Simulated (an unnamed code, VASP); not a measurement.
**TiPd (Ti-Pd-Pd-Ti stack, (111) layers) in two plane-wave programs**

One calculation is typed for both programs; each brings its own data sets. How far apart do they land? The cell is taken from a series of runs on this material, whose earlier steps may have relaxed, scaled, displaced or heated it; both programs get it as it stands.

Method: plane waves, with VASP 6.6.1 beside it; PBEsol, in the unnamed code.

### 1. The starting structure

The cell holds 4 atoms: 2 Ti and 2 Pd. Cell: a = 2.793 Å, b = 2.793 Å, c = 37.275 Å, α = 90.0°, β = 90.0°, γ = 120.0°. It derives from TiPd. Vacuum lies along c.

Coordinates:

```
Ti Pd
1.0
     2.79259    0.00000    0.00000
    -1.39629    2.41846    0.00000
     0.00000    0.00000   37.27536
Ti Pd
2 2
Cartesian
  0.0000 0.0000 5.6053
  0.0000 0.0000 12.1324
  0.0000 1.6123 7.6997
  1.3963 0.8062 10.0380
```

### 2. VASP: zone-centre phonons, PBEsol

Second derivatives magnify differences that forces hide, and they need a tight electronic threshold.

Lines of VASP's logs that name or quote its potential files are left out.

Input file INCAR:

```
SYSTEM = TiPd
PREC = Accurate
ENCUT = 500
EDIFF = 1E-08
NELM = 120
ISMEAR = 1
SIGMA = 0.2
LREAL = .FALSE.
ALGO = Normal
GGA = PS
NBANDS = 28
LASPH = .TRUE.
LORBIT = 11
LWAVE = .FALSE.
LCHARG = .FALSE.
ISIF = 2
LDIPOL = .TRUE.
IDIPOL = 3
DIPOL = 0.5 0.5 0.238
LVHAR = .TRUE.
IBRION = 8
GGA_COMPAT = .FALSE.
NELMDL = -8
KPAR = 2
```

Input file POSCAR:

```
TiPd
1.0
    2.7925944902     -0.0000029308      0.0000000000
   -1.3962947070      2.4184592364      0.0000000000
    0.0000000000      0.0000000000     37.2753573569
Ti Pd
2 2
Direct
    0.0000000000      0.0000000000      0.1503744011
    0.0000000000      0.0000000000      0.3254809966
    0.3333333333      0.6666666667      0.2065628467
    0.6666666667      0.3333333333      0.2692925510
```

Input file KPOINTS:

```
Automatic mesh
0
Gamma
6 6 1
0 0 0
```

PAW data sets: Ti_sv and Pd (PBE family, release 64).

Started as:

```
$ mpirun -np 2 vasp_std
```

Numbers of over 12 decimals in the logs are rounded to 6 here.

Output:

```text
[banner, memory and clock lines left out]
running    2 mpi-ranks, on    1 nodes
 distrk:  each k-point on    1 cores,    2 groups
 distr:  one band on    1 cores,    1 groups

 POSCAR found type information on POSCAR TiPd
 POSCAR found :  2 types and       4 ions
|                                                                             |
|               ----> ADVICE to this user running VASP <----                  |
|                                                                             |
|     You enforced a specific xc type in the INCAR file but a different       |
|     [... a line on the potential file left out ...]
|     I HOPE YOU KNOW WHAT YOU ARE DOING!                                     |
|                                                                             |

 LDA part: xc-table for (Slater+PW92), standard interpolation
 POSCAR, INCAR and KPOINTS ok, starting setup
 FFT: planning ... GRIDC
 FFT: planning ... GRID_SOFT
 FFT: planning ... GRID
 WAVECAR not read
 entering main loop
       N       E                     dE             d eps       ncg     rms          rms(c)
DAV:   1     0.389126663687E+03    0.38913E+03   -0.21394E+04   496   0.135E+03
DAV:   2     0.155113587891E+02   -0.37362E+03   -0.36309E+03   432   0.379E+02
DAV:   3    -0.253368990472E+02   -0.40848E+02   -0.39339E+02   684   0.109E+02
DAV:   4    -0.305017087920E+02   -0.51648E+01   -0.51282E+01   608   0.324E+01
DAV:   5    -0.309091255884E+02   -0.40742E+00   -0.40735E+00   528   0.757E+00
DAV:   6    -0.309192320754E+02   -0.10106E-01   -0.10106E-01   576   0.147E+00
DAV:   7    -0.309197807263E+02   -0.54865E-03   -0.54865E-03   564   0.256E-01
DAV:   8    -0.309197865473E+02   -0.58209E-05   -0.58206E-05   576   0.331E-02    0.164E+01
DAV:   9    -0.289918143933E+02    0.19280E+01   -0.22065E+01   564   0.307E+01    0.103E+01
DAV:  10    -0.330089123475E+02   -0.40171E+01   -0.60032E+01   520   0.458E+01    0.160E+01
DAV:  11    -0.291876060342E+02    0.38213E+01   -0.70061E+00   512   0.156E+01    0.836E+00
DAV:  12    -0.277958980931E+02    0.13917E+01   -0.10103E+01   592   0.135E+01    0.158E+00
DAV:  13    -0.278221308105E+02   -0.26233E-01   -0.30353E-01   456   0.351E+00    0.140E+00
DAV:  14    -0.278089378023E+02    0.13193E-01   -0.51669E-02   492   0.159E+00    0.590E-01
[...]
DAV:  28    -0.278076955314E+02   -0.19268E-05   -0.40318E-08   308   0.889E-04    0.506E-04
DAV:  29    -0.278076966500E+02   -0.11187E-05   -0.36928E-08   280   0.550E-04    0.284E-04
DAV:  30    -0.278076969443E+02   -0.29429E-06   -0.62837E-09   276   0.456E-04    0.769E-05
DAV:  31    -0.278076973626E+02   -0.41826E-06   -0.73566E-09   260   0.253E-04    0.136E-04
DAV:  32    -0.278076975273E+02   -0.16466E-06   -0.26362E-09   276   0.206E-04    0.267E-05
DAV:  33    -0.278076975992E+02   -0.71954E-07   -0.56656E-10   252   0.138E-04    0.607E-05
DAV:  34    -0.278076976310E+02   -0.31784E-07   -0.98536E-11   244   0.114E-04    0.940E-06
DAV:  35    -0.278076976371E+02   -0.60891E-08    0.14976E-10   244   0.472E-05
   1 F= -.27807698E+02 E0= -.27789534E+02  d E =-.544907E-01
 Linear response reoptimize wavefunctions to high precision
DAV:   1    -0.278076976396E+02   -0.25584E-08    0.20673E-10   244   0.287E-05
DAV:   2    -0.278076976396E+02    0.29104E-10    0.23281E-10   244   0.107E-05
 Linear response DOF=           4
 Linear response progress:
  Degree of freedom:   1/  4
       N       E                     dE             d eps       ncg     rms          rms(c)
RMM:   1    -0.460655668070E+00   -0.46066E+00    0.46798E+01  1121   0.121E+02
RMM:   2    -0.436018759657E+00    0.24637E-01   -0.32418E-01  1976   0.344E+00    0.271E-01
[...]
RMM:   9    -0.436038079014E+00   -0.50486E-04   -0.84402E-06  2710   0.110E-02    0.303E-03
RMM:  10    -0.436051673908E+00   -0.13595E-04   -0.24326E-06  2566   0.689E-03    0.860E-04
RMM:  11    -0.436064044576E+00   -0.12371E-04   -0.16640E-06  2870   0.424E-03    0.323E-03
RMM:  12    -0.436065017162E+00   -0.97259E-06   -0.19196E-06  2818   0.269E-03    0.278E-04
RMM:  13    -0.436063335667E+00    0.16815E-05   -0.11562E-06  2849   0.195E-03    0.683E-05
RMM:  14    -0.436063586921E+00   -0.25125E-06   -0.12170E-06  2861   0.152E-03    0.583E-05
RMM:  15    -0.436064186084E+00   -0.59916E-06   -0.76154E-07  2828   0.127E-03    0.495E-05
RMM:  16    -0.436064644938E+00   -0.45885E-06   -0.70392E-07  2897   0.112E-03    0.130E-05
RMM:  17    -0.436064496811E+00    0.14813E-06   -0.62209E-07  2886   0.100E-03    0.247E-05
RMM:  18    -0.436064593243E+00   -0.96431E-07   -0.47624E-07  2891   0.919E-04    0.259E-05
RMM:  19    -0.436064607702E+00   -0.14459E-07   -0.44043E-07  2849   0.852E-04    0.387E-05
RMM:  20    -0.436064670148E+00   -0.62447E-07   -0.30510E-07  2772   0.800E-04    0.316E-05
RMM:  21    -0.436064701850E+00   -0.31701E-07   -0.31744E-07  2887   0.753E-04    0.320E-05
RMM:  22    -0.436064719588E+00   -0.17738E-07   -0.19887E-07  2934   0.710E-04    0.342E-05
 first order change of Fermi-energy  -0.26513E-04
 force on displaced ion       1 direction 1 :  -1.023   0.001   0.001
 Linear response progress:
  Degree of freedom:   2/  4
       N       E                     dE             d eps       ncg     rms          rms(c)
RMM:   1    -0.130372227938E+01   -0.13037E+01    0.25169E+01   419   0.114E+02
RMM:   2    -0.263500791281E+01   -0.13313E+01   -0.60634E-01   712   0.791E+00    0.155E+01
RMM:   3    -0.357609166878E+04   -0.35735E+04   -0.22994E+02  1117   0.655E+01    0.652E+02
RMM:   4    -0.210916736774E+02    0.35550E+04   -0.24794E+02  1038   0.640E+01    0.311E+00
RMM:   5    -0.131827774233E+01    0.19773E+02   -0.40095E+00   840   0.140E+01    0.559E+00
RMM:   6    -0.941946265818E+00    0.37633E+00   -0.48929E-01   820   0.505E+00    0.227E+00
RMM:   7    -0.921922347594E+00    0.20024E-01   -0.96818E-02   857   0.169E+00    0.481E-01
RMM:   8    -0.924535502184E+00   -0.26132E-02   -0.19684E-02   902   0.559E-01    0.457E-01
RMM:   9    -0.925083393286E+00   -0.54789E-03   -0.39406E-03   805   0.279E-01    0.431E-01
RMM:  10    -0.925409330361E+00   -0.32594E-03   -0.19768E-03   746   0.278E-01    0.183E-01
RMM:  11    -0.925981090944E+00   -0.57176E-03   -0.90167E-04   883   0.126E-01    0.119E-01
RMM:  12    -0.926180196490E+00   -0.19911E-03   -0.31479E-04   859   0.807E-02    0.689E-02
RMM:  13    -0.926804151034E+00   -0.62395E-03   -0.27199E-04   823   0.680E-02    0.104E-01
RMM:  14    -0.927186511670E+00   -0.38236E-03   -0.21576E-04   874   0.444E-02    0.247E-02
[...]
RMM:  26    -0.927121138361E+00    0.14220E-05   -0.33992E-08   939   0.286E-04    0.318E-04
RMM:  27    -0.927119940781E+00    0.11976E-05    0.36257E-07   952   0.235E-04    0.134E-04
RMM:  28    -0.927119418620E+00    0.52216E-06   -0.15565E-08   962   0.191E-04    0.667E-05
RMM:  29    -0.927119099623E+00    0.31900E-06    0.25630E-07   965   0.164E-04    0.325E-05
RMM:  30    -0.927118946008E+00    0.15362E-06    0.22896E-09   987   0.146E-04    0.798E-06
RMM:  31    -0.927118902648E+00    0.43360E-07    0.17172E-07  1000   0.133E-04    0.730E-06
RMM:  32    -0.927118910146E+00   -0.74981E-08    0.15618E-07   937   0.125E-04    0.153E-05
RMM:  33    -0.927118919780E+00   -0.96337E-08    0.38461E-08   999   0.117E-04    0.136E-05
 first order change of Fermi-energy   0.29233E+00
 force on displaced ion       1 direction 3 :  -0.000  -0.000 -27.584
 Linear response progress:
  Degree of freedom:   3/  4
       N       E                     dE             d eps       ncg     rms          rms(c)
RMM:   1    -0.241042118450E+00   -0.24104E+00   -0.23118E-01  2094   0.245E+00
RMM:   2    -0.241110909337E+00   -0.68791E-04   -0.19551E-02  2232   0.608E-01    0.985E-02
RMM:   3    -0.240754725337E+00    0.35618E-03   -0.98945E-04  2212   0.154E-01    0.643E-02
RMM:   4    -0.253716828487E+00   -0.12962E-01   -0.15249E-03  2269   0.159E-01    0.124E+00
RMM:   5    -0.240604493097E+00    0.13112E-01   -0.81976E-04  2212   0.141E-01    0.244E-02
RMM:   6    -0.240509648291E+00    0.94845E-04   -0.11413E-04  2251   0.520E-02    0.116E-02
RMM:   7    -0.240486886799E+00    0.22761E-04   -0.34587E-05  2418   0.221E-02    0.847E-03
RMM:   8    -0.240443917875E+00    0.42969E-04   -0.84658E-06  2606   0.102E-02    0.312E-03
RMM:   9    -0.240425869693E+00    0.18048E-04   -0.41943E-06  2545   0.531E-03    0.237E-03
RMM:  10    -0.240424122172E+00    0.17475E-05    0.30274E-06  2445   0.319E-03    0.125E-03
RMM:  11    -0.240423242488E+00    0.87968E-06   -0.14146E-06  2880   0.163E-03    0.214E-03
RMM:  12    -0.240422356743E+00    0.88575E-06    0.71684E-07  2705   0.781E-04    0.529E-04
RMM:  13    -0.240422238092E+00    0.11865E-06    0.13716E-07  2893   0.435E-04    0.189E-04
RMM:  14    -0.240422411532E+00   -0.17344E-06    0.20422E-07  2885   0.264E-04    0.922E-05
RMM:  15    -0.240422446885E+00   -0.35353E-07    0.10913E-08  2871   0.186E-04    0.800E-05
RMM:  16    -0.240422493816E+00   -0.46930E-07    0.10362E-07  2892   0.144E-04    0.130E-05
RMM:  17    -0.240422497026E+00   -0.32106E-08    0.17540E-08  2864   0.122E-04    0.209E-06
 first order change of Fermi-energy   0.10954E-03
 force on displaced ion       3 direction 1 :  -1.510   0.001   0.002
 Linear response progress:
  Degree of freedom:   4/  4
       N       E                     dE             d eps       ncg     rms          rms(c)
RMM:   1    -0.128648928335E+01   -0.12865E+01   -0.47149E+00  1048   0.116E+01
RMM:   2    -0.164247844883E+01   -0.35599E+00   -0.21852E+00   668   0.636E+00    0.127E+01
RMM:   3    -0.246129145535E+04   -0.24596E+04   -0.94325E+01  1123   0.542E+01    0.543E+02
RMM:   4    -0.145874300269E+02    0.24467E+04   -0.17143E+02  1071   0.530E+01    0.544E+00
RMM:   5    -0.724523204755E+00    0.13863E+02   -0.23066E+00   824   0.112E+01    0.747E+00
RMM:   6    -0.359085313753E+00    0.36544E+00   -0.74322E-02   549   0.365E+00    0.348E+00
RMM:   7    -0.301831566483E+00    0.57254E-01   -0.38922E-02   684   0.124E+00    0.663E-01
RMM:   8    -0.299552384552E+00    0.22792E-02   -0.72699E-03   723   0.477E-01    0.417E-01
RMM:   9    -0.298756558361E+00    0.79583E-03   -0.25710E-03   826   0.221E-01    0.349E-01
RMM:  10    -0.298386590157E+00    0.36997E-03   -0.71445E-04   730   0.188E-01    0.406E-01
RMM:  11    -0.297342430158E+00    0.10442E-02   -0.67468E-04   732   0.141E-01    0.873E-02
RMM:  12    -0.297455552861E+00   -0.11312E-03   -0.51920E-04   797   0.918E-02    0.450E-02
RMM:  13    -0.297367527840E+00    0.88025E-04   -0.20352E-04   831   0.496E-02    0.802E-02
RMM:  14    -0.297407313758E+00   -0.39786E-04   -0.38143E-05   855   0.269E-02    0.717E-02
[...]
RMM:  26    -0.297448156951E+00    0.38751E-06   -0.11506E-07   972   0.150E-04    0.176E-04
RMM:  27    -0.297447803394E+00    0.35356E-06    0.26036E-07   958   0.125E-04    0.724E-05
RMM:  28    -0.297447678361E+00    0.12503E-06   -0.40081E-07   980   0.108E-04    0.282E-05
RMM:  29    -0.297447651399E+00    0.26963E-07    0.12926E-07   996   0.974E-05    0.421E-06
RMM:  30    -0.297447658917E+00   -0.75187E-08   -0.27220E-07   969   0.924E-05    0.265E-06
RMM:  31    -0.297447655695E+00    0.32224E-08    0.16223E-07   982   0.882E-05    0.686E-06
RMM:  32    -0.297447653314E+00    0.23806E-08   -0.22894E-07   964   0.873E-05    0.106E-05
RMM:  33    -0.297447661082E+00   -0.77675E-08    0.88196E-08   920   0.849E-05    0.906E-06
 first order change of Fermi-energy  -0.56739E-01
 force on displaced ion       3 direction 3 :  -0.000   0.000   7.344
 Linear response finished
```

### Going back: the dipole correction in a response run

The input of VASP's phonon run in step 2 combines linear response (IBRION = 8) with the dipole correction (LDIPOL). VASP doesn't warn of that, but in this version the combination can spoil the modes that move atoms along the normal. The modes show it: a free slab can be moved in any direction at no cost, so three of them must be zero, yet only two lie within 10 cm⁻¹ of zero.

The rerun leaves the dipole correction out. Changes to INCAR:

```diff
-LDIPOL = .TRUE.
-IDIPOL = 3
-DIPOL = 0.5 0.5 0.238
-LVHAR = .TRUE.
```

Before and after:

| run | LDIPOL |
| --- | --- |
| first run | on |
| rerun | off |
| finite displacements | on |

The modes in cm⁻¹, with imaginary ones negative and each column sorted, so that a row need not be the same vibration throughout:

| no. | first run | rerun | finite displacements |
| --- | --- | --- | --- |
| 1 | -274.5 | -0.4 | -0.4 |
| 2 | -0.5 | -0.4 | -0.4 |
| 3 | -0.5 | 0.0 | 0.0 |
| 4 | 50.2 | 49.9 | 50.0 |
| 5 | 50.2 | 49.9 | 50.0 |
| 6 | 89.2 | 89.0 | 89.1 |
| 7 | 89.2 | 89.0 | 89.1 |
| 8 | 94.1 | 93.9 | 94.0 |
| 9 | 94.1 | 93.9 | 94.0 |
| 10 | 123.2 | 121.0 | 121.0 |
| 11 | 244.3 | 233.0 | 232.9 |
| 12 | 525.6 | 244.0 | 243.9 |

Finite displacements (IBRION = 6) are an independent check, and do work with the dipole correction. Row by row, the rerun and that check differ by at most 0.2 cm⁻¹. The first run was on 2 MPI ranks of Intel Xeon Platinum 8488C (Sapphire Rapids), shared host. The new runs used another build of VASP 6.6.1, on 4 MPI ranks of AMD EPYC (Zen 5) in a virtual machine, shared host.

Row by row, the first run and the rerun differ most at no. 1 (-274.5 against -0.4 cm⁻¹), no. 11 (244.3 against 233.0 cm⁻¹) and no. 12 (525.6 against 244.0 cm⁻¹). These values supersede the first ones. Other numbers and conclusions above still rest on the first settings, and may be off too.

[end of part 1 of 3]

[Lines on the potential files, build, host, timing and source positions are cut from VASP's logs without a mark.]

[Logs are printed without paths, hosts, clocks, repeated set-up lines and the standing remarks that a program may print on its own settings, such as how far it seeks lower states.]

[Hosts, paths, dates, database ids (printed as entryN), source tags and the programs' standing remarks are cut or masked in the printed files.]

[VASP runs that did not converge can be left out without a line of their own.]
